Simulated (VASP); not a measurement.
# A VASP study of SmY (PBEsol + D3(BJ)): structure first, properties next, part 4 of 6

What structure does SmY take at this level, and what are its properties? The cell is invented: it takes the structure of COD entry 2310227, HoIn (space group 221 there), with all of its atoms replaced by other elements, volume scaled by an estimate. It may not be a known or stable phase. Left out of this account: at least 1 further run (elastic: elastic constants of a metal on too coarse a mesh).

VASP 6.6.1, plane waves and PAW; the level of theory is named at each step.

Still holding for the runs below: The magnetic state follows from one typed start and may not be the lowest. The k-mesh is coarse for a metal. Without U or exact exchange f electrons of an open shell on Sm come out too delocalised, which can shrink the cell and pin f bands at the Fermi level.

So far, moment of the cell, from the last line of the log (μB): step 3 (second relaxation) 6.42; step 4 (density, ELF and potential (PBEsol + D3(BJ))) 6.42. The relaxed cell has a = 3.896 Å (conventional setting).

The structure was built from a prototype and need not be the compound's stable phase.

**5. Band structure (PBEsol + D3(BJ))**

This step: PBEsol with D3(BJ), spin-polarised from a ferromagnetic start; plane waves and PAW (Sm, Y_sv); invented cell (VASP 6.6.1).

Levels along the symmetry lines show where the bands peak and cross; KPOINTS_OPT computes them in the converged potential.

Contents of INCAR:

```
SYSTEM = SmY
PREC = Accurate
ENCUT = 450
EDIFF = 1E-06
NELM = 100
ISMEAR = 1
SIGMA = 0.2
LREAL = .FALSE.
ALGO = Normal
GGA = PS
IVDW = 12
ISPIN = 2
MAGMOM = 5.56 0.242
LMAXMIX = 6
LORBIT = 11
LWAVE = .FALSE.
LCHARG = .FALSE.
```

Contents of POSCAR:

```
SmY
1.0
    3.8959839457      0.0000000000      0.0000000000
    0.0000000000      3.8959839457      0.0000000000
    0.0000000000      0.0000000000      3.8959839457
Sm Y
1 1
Direct
    0.0000000000      0.0000000000      0.0000000000
    0.5000000000      0.5000000000      0.5000000000
```

Contents of KPOINTS:

```
Automatic mesh
0
Gamma
5 5 5
0 0 0
```

Contents of KPOINTS_OPT:

```
Line mode
16
Line-mode
Reciprocal
  0.00000000   0.00000000   0.00000000 GAMMA
  0.00000000   0.50000000   0.00000000 X

  0.00000000   0.50000000   0.00000000 X
  0.50000000   0.50000000   0.00000000 M

  0.50000000   0.50000000   0.00000000 M
  0.00000000   0.00000000   0.00000000 GAMMA

  0.00000000   0.00000000   0.00000000 GAMMA
  0.50000000   0.50000000   0.50000000 R

  0.50000000   0.50000000   0.50000000 R
  0.00000000   0.50000000   0.00000000 X

  0.50000000   0.50000000   0.00000000 M
  0.50000000   0.50000000   0.50000000 R
```

The projector-augmented-wave data sets are Sm and Y_sv (PBE family, release 64).

On the command line:

```console
$ mpirun -np 1 vasp_std
```

Output:

```text
[... set-up lines as in an earlier step ...]
 entering main loop
       N       E                     dE             d eps       ncg     rms          rms(c)
DAV:   1     0.168535111579E+03    0.16854E+03   -0.10135E+04   988   0.439E+03
DAV:   2     0.112863450687E+02   -0.15725E+03   -0.14777E+03  1052   0.440E+02
DAV:   3    -0.117840645725E+02   -0.23070E+02   -0.22111E+02  1356   0.141E+02
[... 3 lines left out ...]
DAV:   7    -0.185346877501E+02   -0.11774E+01   -0.11341E+01  1032   0.654E+01    0.585E+01
DAV:   8    -0.170527561450E+02    0.14819E+01   -0.14602E+00  1404   0.257E+01    0.196E+01
DAV:   9    -0.194384141700E+02   -0.23857E+01   -0.15405E+01  1288   0.633E+01    0.619E+01
DAV:  10    -0.159727929194E+02    0.34656E+01   -0.13864E+01  1240   0.424E+01    0.219E+01
DAV:  11    -0.161828038614E+02   -0.21001E+00   -0.15463E+00  1432   0.153E+01    0.162E+01
DAV:  12    -0.161454326012E+02    0.37371E-01   -0.34728E-01  1368   0.772E+00    0.137E+01
DAV:  13    -0.161813007505E+02   -0.35868E-01   -0.84329E-02  1548   0.318E+00    0.134E+01
DAV:  14    -0.161688147836E+02    0.12486E-01   -0.92074E-03  1352   0.103E+00    0.126E+01
DAV:  15    -0.161680146571E+02    0.80013E-03   -0.11587E-03  1476   0.694E-01    0.107E+01
DAV:  16    -0.161618386889E+02    0.61760E-02   -0.12619E-03  1500   0.549E-01    0.668E+00
DAV:  17    -0.161639696960E+02   -0.21310E-02   -0.13412E-02  1432   0.458E-01    0.581E+00
DAV:  18    -0.161524976409E+02    0.11472E-01   -0.32032E-02  1376   0.221E+00    0.211E+00
DAV:  19    -0.161508771060E+02    0.16205E-02   -0.75089E-03  1448   0.105E+00    0.118E+00
DAV:  20    -0.161516315512E+02   -0.75445E-03   -0.13500E-03  1380   0.293E-01    0.133E+00
DAV:  21    -0.161514821486E+02    0.14940E-03   -0.63671E-04  1492   0.365E-01    0.844E-01
DAV:  22    -0.161515709418E+02   -0.88793E-04   -0.16251E-04  1504   0.225E-01    0.554E-01
DAV:  23    -0.161515460966E+02    0.24845E-04   -0.50592E-05  1504   0.105E-01    0.408E-01
DAV:  24    -0.161515531507E+02   -0.70541E-05   -0.15692E-05  1088   0.412E-02    0.292E-01
DAV:  25    -0.161515483489E+02    0.48018E-05   -0.21409E-05  1128   0.836E-02    0.193E-01
DAV:  26    -0.161515464425E+02    0.19064E-05   -0.51893E-06   992   0.382E-02    0.339E-02
DAV:  27    -0.161515462902E+02    0.15233E-06   -0.22248E-06   748   0.262E-02
   1 F= -.17082973E+02 E0= -.17083972E+02  d E =0.299864E-02  mag=     6.4215
 Start KPOINTS_OPT (optional k-point list driver)
k-point batch [1-10\96]
       N       E                     dE             ncg
DAV:   1    -0.120117068333E+04   -0.25329E+04      996
DAV:   2    -0.290135437653E+04   -0.17002E+04     1124
DAV:   3    -0.318700195958E+04   -0.28565E+03     1344
DAV:   4    -0.321353079327E+04   -0.26529E+02     1584
DAV:   5    -0.321583055486E+04   -0.22998E+01     1504
DAV:   6    -0.321609355666E+04   -0.26300E+00     1448
DAV:   7    -0.321614520175E+04   -0.51645E-01     1360
DAV:   8    -0.321615725455E+04   -0.12053E-01     1376
DAV:   9    -0.321615912052E+04   -0.18660E-02     1304
DAV:  10    -0.321615943117E+04   -0.31065E-03     1176
DAV:  11    -0.321615949962E+04   -0.68449E-04     1112
DAV:  12    -0.321615951702E+04   -0.17406E-04     1024
DAV:  13    -0.321615952205E+04   -0.50267E-05     1012
DAV:  14    -0.321615952308E+04   -0.10310E-05      860
DAV:  15    -0.321615952350E+04   -0.42441E-06      804
[...]
k-point batch [91-96\96]
       N       E                     dE             ncg
DAV:   1     0.281410659957E+04   -0.68535E+04      628
DAV:   2     0.197704879771E+04   -0.83706E+03      636
DAV:   3     0.184042406105E+04   -0.13662E+03      816
DAV:   4     0.182568330322E+04   -0.14741E+02      908
DAV:   5     0.182421015291E+04   -0.14732E+01      904
DAV:   6     0.182401792585E+04   -0.19223E+00      840
DAV:   7     0.182397988927E+04   -0.38037E-01      792
DAV:   8     0.182397113621E+04   -0.87531E-02      816
DAV:   9     0.182396985308E+04   -0.12831E-02      800
DAV:  10     0.182396960045E+04   -0.25263E-03      864
DAV:  11     0.182396955444E+04   -0.46011E-04      760
DAV:  12     0.182396953842E+04   -0.16024E-04      720
DAV:  13     0.182396953441E+04   -0.40026E-05      616
DAV:  14     0.182396953130E+04   -0.31148E-05      576
DAV:  15     0.182396953064E+04   -0.66218E-06      544
```

Elapsed: 84 s, on 1 MPI rank of Intel Xeon 6975P-C (Granite Rapids), shared host; peak memory 0.21 GiB.

Parts of OUTCAR (step 5):

```text
   NELECT =      27.0000    total number of electrons

 E-fermi :   3.5410

 spin component 1
 k-point     1 :       0.0000    0.0000    0.0000
  band No.  band energies     occupation
    ...
     14       3.4064      0.95020
     15       3.4064      0.95020
     16       3.4307      0.89707
     17       3.4307      0.89707
     18       3.4307      0.89707
     19       5.3276     -0.00000
     20       5.3276     -0.00000

 k-point     2 :       0.2000    0.0000    0.0000
  band No.  band energies     occupation
    ...
     14       3.3681      1.00477
     15       3.3681      1.00477
     16       3.4505      0.84299
     17       3.4505      0.84299
     18       3.4518      0.83903
     19       5.2772     -0.00000
     20       5.2772     -0.00000

 Edisp (eV)   -0.93143

  Total       0.03148     0.03148     0.03148    -0.00000     0.00000    -0.00000
  in kB       0.85300     0.85300     0.85300    -0.00000     0.00000    -0.00000
  external pressure =        0.85 kB  Pullay stress =        0.00 kB

  FREE ENERGIE OF THE ION-ELECTRON SYSTEM (eV)
  ---------------------------------------------------
  free  energy   TOTEN  =       -17.0829725924 eV

  energy  without entropy=      -17.0859712287  energy(sigma->0) =      -17.08397214

 magnetization (x)
# of ion       s       p       d       f       tot
--------------------------------------------------
    1       -0.006  -0.061   0.169   5.460   5.562
    2        0.002   0.081   0.154   0.005   0.242
--------------------------------------------------
tot         -0.004   0.020   0.323   5.465   5.804

[... 9 parts as in an earlier step ...]

[... 14 further parts left out ...]
```

Spin-orbit coupling is off here; it can split and shift levels that hold much weight on Sm and Y by tenths of an eV or more.

Numbers from this step:

```
Fermi energy                                      : 3.541 eV
pressure                                          : 0.0853 GPa
moment of the cell, from the last line of the log : 6.421 μB
```

Spin up. Electronic bands along the path, in eV, zero at the Fermi level; # counts the bands kept in this run, so #1 is VASP's band 9:

| point | #6 | #7 | #8 | #9 | #10 |
| --- | --- | --- | --- | --- | --- |
| Γ | -0.13 | -0.13 | -0.11 | -0.11 | -0.11 |
| 0.47 of the way | -0.19 | -0.19 | -0.08 | -0.08 | -0.08 |
| X | -0.26 | -0.24 | -0.02 | -0.02 | 0.29 |
| 0.47 of the way | -0.22 | -0.21 | -0.10 | -0.01 | 0.58 |
| M | -0.12 | -0.12 | -0.05 | -0.03 | -0.03 |
| 0.53 of the way | -0.17 | -0.13 | -0.13 | -0.11 | 0.04 |
| Γ | -0.13 | -0.13 | -0.11 | -0.11 | -0.11 |
| 0.47 of the way | -0.18 | -0.18 | -0.06 | 0.00 | 0.00 |
| R | -0.20 | -0.20 | -0.01 | -0.01 | -0.01 |
| 0.53 of the way | -0.20 | -0.16 | -0.09 | 0.00 | 0.16 |
| X | -0.26 | -0.24 | -0.02 | -0.02 | 0.29 |
| jump to M | -0.12 | -0.12 | -0.05 | -0.03 | -0.03 |
| 0.47 of the way | -0.15 | -0.15 | -0.07 | 0.00 | 0.04 |
| R | -0.20 | -0.20 | -0.01 | -0.01 | -0.01 |

Of the projections kept (Sm, Y), the largest for each band there, as a share of the weight inside these atoms' spheres; weight between the spheres isn't counted:

| point | #6 | #7 | #8 | #9 | #10 |
| --- | --- | --- | --- | --- | --- |
| Γ | Sm 0.99 | Sm 0.99 | Sm 1.00 | Sm 1.00 | Sm 1.00 |
| X | Sm 0.95 | Sm 0.99 | Sm 1.00 | Sm 1.00 | Sm 0.93 |
| M | Sm 0.98 | Sm 0.98 | Sm 1.00 | Y 0.63 | Y 0.63 |
| Γ | Sm 0.99 | Sm 0.99 | Sm 1.00 | Sm 1.00 | Sm 1.00 |
| R | Sm 0.97 | Sm 0.97 | Sm 1.00 | Sm 1.00 | Sm 1.00 |
| X | Sm 0.95 | Sm 0.99 | Sm 1.00 | Sm 1.00 | Sm 0.93 |

Spin down. Electronic bands along the path, in eV, zero at the Fermi level; # counts the bands kept in this run, so #1 is VASP's band 9:

| point | #1 | #2 | #3 | #4 | #5 | #6 |
| --- | --- | --- | --- | --- | --- | --- |
| Γ | -4.20 | -1.47 | -1.47 | 2.34 | 2.34 | 2.34 |
| 0.47 of the way | -3.33 | -1.03 | -0.86 | 2.07 | 2.07 | 2.55 |
| X | -1.24 | -1.11 | 0.11 | 1.08 | 2.00 | 2.00 |
| 0.47 of the way | -1.39 | -1.21 | 0.58 | 1.18 | 1.22 | 1.30 |
| M | -1.92 | -1.49 | 0.54 | 0.54 | 2.25 | 2.25 |
| 0.53 of the way | -2.68 | -0.82 | -0.21 | 1.35 | 1.41 | 2.34 |
| Γ | -4.20 | -1.47 | -1.47 | 2.34 | 2.34 | 2.34 |
| 0.47 of the way | -1.99 | -0.06 | -0.06 | 0.68 | 0.97 | 0.97 |
| R | 0.42 | 0.42 | 0.42 | 0.87 | 0.87 | 0.87 |
| 0.53 of the way | -0.93 | -0.65 | 0.10 | 0.69 | 1.06 | 1.25 |
| X | -1.24 | -1.11 | 0.11 | 1.08 | 2.00 | 2.00 |
| jump to M | -1.92 | -1.49 | 0.54 | 0.54 | 2.25 | 2.25 |
| 0.47 of the way | -1.08 | -0.56 | 0.38 | 0.38 | 1.70 | 1.70 |
| R | 0.42 | 0.42 | 0.42 | 0.87 | 0.87 | 0.87 |

Of the projections kept (Sm, Y), the largest for each band there, as a share of the weight inside these atoms' spheres; weight between the spheres isn't counted:

| point | #1 | #2 | #3 | #4 | #5 | #6 |
| --- | --- | --- | --- | --- | --- | --- |
| Γ | Y 0.74 | Y 0.70 | Y 0.70 | Y 0.77 | Y 0.77 | Y 0.77 |
| X | Y 0.67 | Y 0.78 | Y 0.89 | Sm 0.92 | Y 0.76 | Y 0.76 |
| M | Y 0.69 | Y 0.70 | Y 0.71 | Y 0.71 | Y 0.66 | Y 0.66 |
| Γ | Y 0.74 | Y 0.70 | Y 0.70 | Y 0.77 | Y 0.77 | Y 0.77 |
| R | Y 0.58 | Y 0.58 | Y 0.58 | Y 0.85 | Y 0.85 | Y 0.85 |
| X | Y 0.67 | Y 0.78 | Y 0.89 | Sm 0.92 | Y 0.76 | Y 0.76 |

The electronic bands as a text plot (rows in eV, shown from -4.2 to 3.4 only):

```
    3.2 |  *  ** *****        **              **     ****       *
    2.9 |   * **** **     **                             *
    2.6 |  ***    *         *****   **                **
    2.3 |*** *   *     **    *  ****                    * *
    1.9 |   *******   *  *  * ***   * *                *** **
    1.6 |         ** *        *      *                **     *
    1.3 |      *   ***    ****        **            **        *
    1.0 |       ******    **            *  **********  ***     **
    0.7 |           *******             ***  *  *******        **
    0.4 |          *                     **********       *******
    0.1 |      ****         *           ** * *  **********    **
   -0.3 |                    *         *  ***      *         **
   -0.6 |    **                       *   *       ***
   -0.9 |   ** *            ****     *              ***     **
   -1.2 | **    ******    **   **   *                 **** **
   -1.5 |**         * ****       ***     *                **
   -1.8 |      *     *******            *                 *
   -2.2 |     *
   -2.5 |                   *          *
   -2.8 |    *               *
   -3.1 |                             *
   -3.4 |   *                 *      *
   -3.7 |  *                   **   *
   -4.0 |**                      ***
         Γ      X      M          Γ            R        X|M     R
```

There is no gap at this level.

**6. Total and projected DOS (PBEsol + D3(BJ))**

Here the states are counted by energy and projected on the atoms. The mesh is finer than in the run before.

INCAR: that of step 5 with these lines changed.

```diff
@@ -5,3 +5,3 @@
 NELM = 100
-ISMEAR = 1
+ISMEAR = -5
 SIGMA = 0.2
@@ -17 +17,2 @@
 LCHARG = .FALSE.
+NEDOS = 2001
```

POSCAR is that of step 5.

Contents of KPOINTS:

```
Automatic mesh
0
Gamma
7 7 7
0 0 0
```

On the command line:

```console
$ mpirun -np 1 vasp_std
```

Output:

```text
[... set-up lines as in an earlier step ...]
 entering main loop
       N       E                     dE             d eps       ncg     rms          rms(c)
DAV:   1     0.168849336157E+03    0.16885E+03   -0.10067E+04  1996   0.432E+03
DAV:   2     0.118862565334E+02   -0.15696E+03   -0.14692E+03  2184   0.417E+02
DAV:   3    -0.120284829916E+02   -0.23915E+02   -0.22983E+02  2716   0.136E+02
[... 15 lines left out ...]
DAV:  19    -0.161579225911E+02    0.36796E-02   -0.23496E-03  2848   0.111E+00    0.571E+00
DAV:  20    -0.161585458343E+02   -0.62324E-03   -0.55060E-04  2968   0.537E-01    0.219E+00
DAV:  21    -0.161585942371E+02   -0.48403E-04   -0.15034E-03  2940   0.764E-01    0.106E+00
DAV:  22    -0.161585810128E+02    0.13224E-04   -0.41947E-04  3008   0.320E-01    0.379E-01
DAV:  23    -0.161583690386E+02    0.21197E-03   -0.12520E-04  2824   0.197E-01    0.247E-01
DAV:  24    -0.161582961522E+02    0.72886E-04   -0.34246E-05  2716   0.694E-02    0.145E-01
DAV:  25    -0.161583375272E+02   -0.41375E-04   -0.11236E-05  2280   0.575E-02    0.122E-01
DAV:  26    -0.161582845997E+02    0.52927E-04   -0.38130E-06  2048   0.413E-02    0.800E-02
DAV:  27    -0.161582901062E+02   -0.55065E-05   -0.53047E-07  1320   0.153E-02    0.753E-02
DAV:  28    -0.161583003514E+02   -0.10245E-04   -0.55421E-07  1668   0.170E-02    0.378E-02
DAV:  29    -0.161583136563E+02   -0.13305E-04   -0.98412E-07  1548   0.164E-02    0.106E-02
DAV:  30    -0.161583127950E+02    0.86127E-06   -0.42197E-07  1232   0.104E-02
   1 F= -.17089739E+02 E0= -.17089739E+02  d E =0.000000E+00  mag=     6.4855
 -----------------------------------------------------------------------------
|                                                                             |
|           W    W    AA    RRRRR   N    N  II  N    N   GGGG   !!!           |
|           W    W   A  A   R    R  NN   N  II  NN   N  G    G  !!!           |
|           W    W  A    A  R    R  N N  N  II  N N  N  G       !!!           |
|           W WW W  AAAAAA  RRRRR   N  N N  II  N  N N  G  GGG   !            |
|           WW  WW  A    A  R   R   N   NN  II  N   NN  G    G                |
|           W    W  A    A  R    R  N    N  II  N    N   GGGG   !!!           |
|                                                                             |
|     Tetrahedron method does not include variations of the Fermi             |
|     occupations, so forces and stress will be inaccurate. We suggest        |
|     using a different smearing scheme ISMEAR = 1 or 2 for metals in         |
|     relaxations.                                                            |
|                                                                             |
 -----------------------------------------------------------------------------
```

Wall time 39 s (1 MPI rank); peak memory 0.22 GiB.

From OUTCAR (step 6):

```text
   k-points           NKPTS =     20   k-points in BZ     NKDIM =     20   number of bands    NBANDS=     20

   NELECT =      27.0000    total number of electrons

 E-fermi :   3.5409

 spin component 1
 k-point     1 :       0.0000    0.0000    0.0000
  band No.  band energies     occupation
    ...
     14       3.4395      1.00000
     15       3.4395      1.00000
     16       3.4500      1.00000
     17       3.4500      1.00000
     18       3.4500      1.00000
     19       5.3252      0.00000
     20       5.3252      0.00000

 k-point     2 :       0.1429    0.0000    0.0000
  band No.  band energies     occupation
    ...
     14       3.4174      1.00000
     15       3.4179      1.00000
     16       3.4589      1.00000
     17       3.4609      1.00000
     18       3.4609      1.03729
     19       5.2914      0.00000
     20       5.2920      0.00000

 Edisp (eV)   -0.93143

  Total      -0.00594    -0.00594    -0.00594    -0.00000    -0.00000     0.00000
  in kB      -0.16080    -0.16080    -0.16080    -0.00000    -0.00000     0.00000
  external pressure =       -0.16 kB  Pullay stress =        0.00 kB

  FREE ENERGIE OF THE ION-ELECTRON SYSTEM (eV)
  ---------------------------------------------------
  free  energy   TOTEN  =       -17.0897390972 eV

  energy  without entropy=      -17.0897390972  energy(sigma->0) =      -17.08973910

 magnetization (x)
# of ion       s       p       d       f       tot
--------------------------------------------------
    1       -0.006  -0.062   0.178   5.465   5.575
    2        0.001   0.088   0.171   0.005   0.264
--------------------------------------------------
tot         -0.006   0.026   0.349   5.470   5.839

[... 7 parts as in an earlier step ...]

[... 15 further parts left out ...]
```

With tetrahedra the forces and stress of a metal are not exact derivatives of the energy.

This step gave:

```yaml
scf_cycles: 30
irreducible_k_points: 20
free_energy_toten: -17.09 eV
pressure: -0.01608 GPa
moment_of_the_cell_from_the_last_line_of_the_log: 6.486 μB
dos_at_the_fermi_level_one_point_of_the_energy_grid: 14.06 states/eV/cell
```

The density of states has structure finer than the step of the table below, so its rows give means over 0.5 eV, whole bins alone (the curve runs from -12.0 to 0.401 eV). Peaks (eV: height): total up -0.16: 29.0, -0.09: 28.5, 0.14: 6.24; total down -1.65: 1.37, -0.78: 3.15; Sm f up -0.16: 26.5, -0.09: 24.5; Sm f down -0.78: 0.0174, 0.07: 0.0243.

States under -12.0 eV and over 0.4 eV are left out. Density of states against energy, zero at the Fermi level; means over each step; values in states/eV/cell:

| energy (eV) | total up | total down | Sm f up | Sm f down |
| --- | --- | --- | --- | --- |
| -5.0 | 3.7e-5 | 0 | 0 | 0 |
| -4.5 | 0.0330 | 0 | 0 | 0 |
| -4.0 | 0.0910 | 0.0177 | 0 | 0 |
| -3.5 | 0.149 | 0.0795 | 0 | 0 |
| -3.0 | 0.226 | 0.131 | 3.7e-4 | 0 |
| -2.5 | 0.486 | 0.202 | 0.00178 | 0 |
| -2.0 | 0.789 | 0.360 | 0.00640 | 1.5e-4 |
| -1.5 | 1.64 | 0.852 | 0.0666 | 0.00109 |
| -1.0 | 1.15 | 1.27 | 0.172 | 0.00525 |
| -0.5 | 3.09 | 1.24 | 1.87 | 0.00887 |
| 0.0 | 12.4 | 0.759 | 10.4 | 0.0147 |

The finer mesh and the other smearing move the Fermi level by -0.00 eV from the 5×5×5 run, a small shift, which tests the Fermi level alone.

**Rerun: too few bands and LASPH was left off**

The run discussed here is from another part, so its input isn't shown above.

The log of the cell relaxation of SmY at PBEsol with D3(BJ) with 33.17 Å³ of cell an atom has this warning:

```text
|               ----> ADVICE to this user running VASP <----                  |
|     Your highest band is occupied at some k-points! Unless you are          |
|     performing a calculation for an insulator or semiconductor, without     |
|     unoccupied bands, you have included TOO FEW BANDS!! Please increase     |
|     the parameter NBANDS in file INCAR to ensure that the highest band      |
|     is unoccupied at all k-points. It is always recommended to include      |
|     a few unoccupied bands to accelerate the convergence of                 |
|     molecular-dynamics runs (even for insulators or semiconductors),        |
|     since the presence of unoccupied bands improves wavefunction            |
|     prediction and helps to suppress 'band-crossings'.                      |
```

With 20 bands, the top one holds electrons at some k points. With no empty band above it, the run can't tell whether further states should hold some too. If they should, the Fermi level and all that follows from it are off.

The input of the same run doesn't set LASPH, which is off by default. Inside the PAW spheres, exchange and correlation then miss part of what the density's non-spherical shape contributes. That usually matters most for d and f shells, such as those of Sm and Y, and VASP doesn't warn of it.

The rerun has more bands and turns LASPH on. Changes to INCAR:

```diff
+KPAR = 2
+NBANDS = 40
+LASPH = .TRUE.
```

KPAR shares the k points among the ranks. Before and after:

| run | bands | LASPH | moment of the cell (μB) | wall time |
| --- | --- | --- | --- | --- |
| first run | 20 | off | 6.420 | 1.8 min |
| test | 32 | on | 6.416 | 4 min |
| rerun | 40 | on | 6.414 | 4.1 min |

The last two rows agree within 0.003 μB, so these results are converged in these settings to about that. The warning on the bands is gone from the rerun's log. The first run was on 1 MPI rank of Intel Xeon 6975P-C (Granite Rapids), shared host. The new runs used another build of VASP 6.6.1, on 2 MPI ranks of AMD EPYC (Zen 4) in a virtual machine, shared host.

The moment of the cell goes from 6.420 to 6.414 μB (-0.1 %). The other numbers above are still those of the first settings.

[end of part 4 of 6]

[Lines on the potential files, build, host, timing and source positions are cut from VASP's logs without a mark.]

[Logs are printed without paths, hosts, clocks, repeated set-up lines and the standing remarks that a program may print on its own settings, such as how far it seeks lower states.]

[Hosts, paths, dates, database ids (printed as entryN), source tags and the programs' standing remarks are cut or masked in the printed files.]

[In band tables of VASP the shares of atoms and orbitals are scaled to a sum of 1 inside the atoms' spheres.]
